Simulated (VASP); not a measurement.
# TePb: zone-centre modes, functional by functional, part 2 of 3

How much do the zone-centre frequencies of TePb depend on the functional? The starting structure is a measured crystal structure from the Crystallography Open Database.

VASP 6.6.1.

Results so far: LDA T1u 35.0 cm⁻¹.

### Step 3. Modes with LDA at the measured cell

Level of this step: LDA; plane waves and PAW (Pb_d, Te) (VASP).

A relaxation of the atoms in the fixed cell, not shown, had nothing to move.

Input file INCAR:

```
SYSTEM = TePb
PREC = Accurate
ENCUT = 450
EDIFF = 1E-08
NELM = 100
ISMEAR = 0
SIGMA = 0.03
LREAL = .FALSE.
ALGO = Normal
GGA = CA
NBANDS = 16
LORBIT = 11
LWAVE = .FALSE.
LCHARG = .FALSE.
KPAR = 2
IBRION = 8
LEPSILON = .TRUE.
ISIF = 2
```

Input file POSCAR:

```
TePb
1.0
    0.0000000000      3.2310000000      3.2310000000
    3.2310000000      0.0000000000      3.2310000000
    3.2310000000      3.2310000000      0.0000000000
Pb Te
1 1
Direct
    0.0000000000      0.0000000000      0.0000000000
    0.5000000000      0.5000000000      0.5000000000
```

Input file KPOINTS:

```
Automatic mesh
0
Gamma
6 6 6
0 0 0
```

Potentials, in the order of the species: Pb_d and Te (LDA family, release 64).

Started as:

```
> mpirun -np 2 vasp_std
```

Log:

```text
[... set-up lines as in an earlier step ...]
 entering main loop
       N       E                     dE             d eps       ncg     rms          rms(c)
DAV:   1     0.140992454175E+03    0.14099E+03   -0.85670E+03   520   0.108E+03
DAV:   2    -0.233309165892E+00   -0.14123E+03   -0.13766E+03   600   0.290E+02
DAV:   3    -0.867486898692E+01   -0.84416E+01   -0.84275E+01   616   0.768E+01
DAV:   4    -0.888636010790E+01   -0.21149E+00   -0.21146E+00   720   0.148E+01
[...]
DAV:  11    -0.876402629083E+01   -0.15669E-05   -0.86489E-06   696   0.155E-02    0.583E-03
DAV:  12    -0.876402633843E+01   -0.47601E-07   -0.50254E-07   688   0.884E-03    0.414E-03
DAV:  13    -0.876402633072E+01    0.77084E-08   -0.19789E-08   616   0.114E-03
   1 F= -.87640263E+01 E0= -.87640263E+01  d E =-.278789E-12
 Linear response reoptimize wavefunctions to high precision
DAV:   1    -0.876402632555E+01    0.51675E-08   -0.31791E-08   728   0.167E-03
DAV:   2    -0.876402632576E+01   -0.20782E-09   -0.24816E-09   504   0.262E-04
[...]
RMM:  12    -0.337321834864E+00   -0.81150E-08    0.82921E-09  1743   0.110E-04    0.339E-06
 first order change of Fermi-energy   0.41849E-02
 force on displaced ion       1 direction 1 :  -0.009   0.000   0.000
 Born effective charge ion    1 direction 1 :   5.669   0.000   0.000
 Linear response progress:
  Degree of freedom:   2/  2
       N       E                     dE             d eps       ncg     rms          rms(c)
RMM:   1    -0.508404740361E-01   -0.50840E-01    0.44990E-02  1972   0.901E-01
RMM:   2    -0.494589763563E-01    0.13815E-02   -0.11602E-03  1687   0.295E-01    0.516E-02
RMM:   3    -0.498580649196E-01   -0.39909E-03   -0.72240E-04  1810   0.132E-01    0.467E-02
RMM:   4    -0.500090904120E-01   -0.15103E-03   -0.52933E-05  1720   0.443E-02    0.257E-02
[...]
RMM:  12    -0.501281530779E-01   -0.34613E-08    0.10084E-07  1648   0.394E-05    0.266E-06
RMM:  13    -0.501281496095E-01    0.34684E-08    0.10074E-07  1255   0.296E-05    0.110E-06
RMM:  14    -0.501281501620E-01   -0.55249E-09    0.98855E-08   900   0.263E-05    0.479E-07
 first order change of Fermi-energy  -0.48977E-02
 force on displaced ion       2 direction 1 :  -0.031   0.000   0.000
 Born effective charge ion    2 direction 1 :  -5.690   0.000   0.000
 Born effective charges drift removed
 Linear response finished
```

Wall time 71 s (2 MPI ranks of AMD EPYC 9R45, shared host); peak memory 0.42 GiB.

From OUTCAR (step 3):

```text
  Total       -0.6763136     -0.6763136     -0.6763136      0.0000000     -0.0000000     -0.0000000
  in kB      -16.0626742    -16.0626742    -16.0626742      0.0000000     -0.0000000     -0.0000000
  external PRESSURE =     -16.0626742 kB  Pullay stress =       0.0000000 kB

 POSITION                                       TOTAL-FORCE (eV/Angst)
 -----------------------------------------------------------------------------------
      0.00000      0.00000      0.00000         0.000000      0.000000     -0.000000
      3.23100      3.23100      3.23100        -0.000000     -0.000000      0.000000
 -----------------------------------------------------------------------------------
    total drift:                                0.000000     -0.000000     -0.000000

 MACROSCOPIC STATIC DIELECTRIC TENSOR (including local field effects in DFT)
 ------------------------------------------------------
          33.147428     0.000000    -0.000000
           0.000000    33.147428    -0.000000
           0.000000     0.000000    33.147428
 ------------------------------------------------------

 MACROSCOPIC STATIC DIELECTRIC TENSOR IONIC CONTRIBUTION
 ------------------------------------------------------
        3811.303155    -0.000000     0.000000
          -0.000000  3811.303155     0.000000
           0.000000     0.000000  3811.303155
 ------------------------------------------------------

[... 1 part as in an earlier step ...]

[... 1 further part left out ...]
```

With LDA at the measured cell the mode is T1u 9.0 cm⁻¹, -26.0 cm⁻¹ from LDA.

### Step 4. Modes with PBEsol

PBEsol restores the gradient expansion of exchange and is tuned for the cells of solids. The cell comes from a relaxation at this level, not shown (66.90 Å³).

INCAR: that of step 3 with these lines changed.

```diff
@@ -9,3 +9,3 @@
 ALGO = Normal
-GGA = CA
+GGA = PS
 NBANDS = 16
```

Input file POSCAR:

```
TePb
1.0
    0.0000000000      3.2220591006      3.2220591006
    3.2220591006      0.0000000000      3.2220591006
    3.2220591006      3.2220591006      0.0000000000
Pb Te
1 1
Direct
    0.0000000000      0.0000000000      0.0000000000
    0.5000000000      0.5000000000      0.5000000000
```

KPOINTS is that of step 3.

The projector-augmented-wave data sets are Pb_d and Te (PBE family, release 64).

Started as:

```
> mpirun -np 2 vasp_std
```

Log:

```text
[banner, memory and clock lines left out]
running    2 mpi-ranks, on    1 nodes
[...]
|                                                                             |
|               ----> ADVICE to this user running VASP <----                  |
|                                                                             |
|     You enforced a specific xc type in the INCAR file but a different       |
|     [... a line on the potential file left out ...]
|     I HOPE YOU KNOW WHAT YOU ARE DOING!                                     |
|                                                                             |

 LDA part: xc-table for (Slater+PW92), standard interpolation
 POSCAR, INCAR and KPOINTS ok, starting setup
[...]
entering main loop
       N       E                     dE             d eps       ncg     rms          rms(c)
DAV:   1     0.143311645588E+03    0.14331E+03   -0.85643E+03   512   0.110E+03
DAV:   2     0.911449220524E+00   -0.14240E+03   -0.13917E+03   544   0.293E+02
[...]
RMM:  14    -0.335330471299E+00   -0.12784E-10    0.15056E-08  1594   0.662E-05    0.501E-06
 first order change of Fermi-energy  -0.10262E-01
 force on displaced ion       1 direction 1 :  -0.308   0.000   0.000
 Born effective charge ion    1 direction 1 :   5.576   0.000   0.000
 Linear response progress:
  Degree of freedom:   2/  2
       N       E                     dE             d eps       ncg     rms          rms(c)
RMM:   1    -0.496821013551E-01   -0.49682E-01    0.46745E-02  1962   0.905E-01
RMM:   2    -0.482695740023E-01    0.14125E-02   -0.11169E-03  1682   0.296E-01    0.510E-02
RMM:   3    -0.487107110722E-01   -0.44114E-03   -0.77082E-04  1817   0.133E-01    0.488E-02
RMM:   4    -0.488736832103E-01   -0.16297E-03   -0.44336E-05  1711   0.424E-02    0.271E-02
[...]
RMM:  11    -0.490305145440E-01   -0.10606E-07   -0.41451E-08  1805   0.643E-05    0.781E-06
RMM:  12    -0.490305027712E-01    0.11773E-07   -0.12618E-07  1859   0.323E-05    0.394E-06
RMM:  13    -0.490305020831E-01    0.68813E-09   -0.98558E-08  1300   0.197E-05    0.101E-06
 first order change of Fermi-energy   0.11255E-01
 force on displaced ion       2 direction 1 :  -0.334   0.000   0.000
 Born effective charge ion    2 direction 1 :  -5.600   0.000   0.000
 Born effective charges drift removed
 Linear response finished
```

It took 89 s on 2 MPI ranks; peak memory 0.45 GiB; 2.9 min of CPU time.

From OUTCAR (step 4):

```text
  Total        0.0001855      0.0001855      0.0001855      0.0000000      0.0000000     -0.0000000
  in kB        0.0044416      0.0044416      0.0044416      0.0000000      0.0000000     -0.0000000
  external PRESSURE =       0.0044416 kB  Pullay stress =       0.0000000 kB

 POSITION                                       TOTAL-FORCE (eV/Angst)
 -----------------------------------------------------------------------------------
      0.00000      0.00000      0.00000         0.000000     -0.000000     -0.000000
      3.22206      3.22206      3.22206        -0.000000      0.000000      0.000000
 -----------------------------------------------------------------------------------
    total drift:                                0.000000     -0.000000     -0.000000

 MACROSCOPIC STATIC DIELECTRIC TENSOR (including local field effects in DFT)
 ------------------------------------------------------
          32.498149     0.000000    -0.000000
           0.000000    32.498149    -0.000000
           0.000000     0.000000    32.498149
 ------------------------------------------------------

 MACROSCOPIC STATIC DIELECTRIC TENSOR IONIC CONTRIBUTION
 ------------------------------------------------------
         263.014155     0.000000     0.000000
           0.000000   263.014155     0.000000
           0.000000     0.000000   263.014155
 ------------------------------------------------------

[... 1 part as in an earlier step ...]

[... 1 further part left out ...]
```

With PBEsol the mode is T1u 33.4 cm⁻¹, -1.6 cm⁻¹ from LDA.

(Continued.)

[Lines on the potential files, build, host, timing and source positions are cut from VASP's logs without a mark.]

[Logs are printed without paths, hosts, clocks, repeated set-up lines and the standing remarks that a program may print on its own settings, such as how far it seeks lower states.]

[Hosts, paths, dates, database ids (printed as entryN), source tags and the programs' standing remarks are cut or masked in the printed files.]
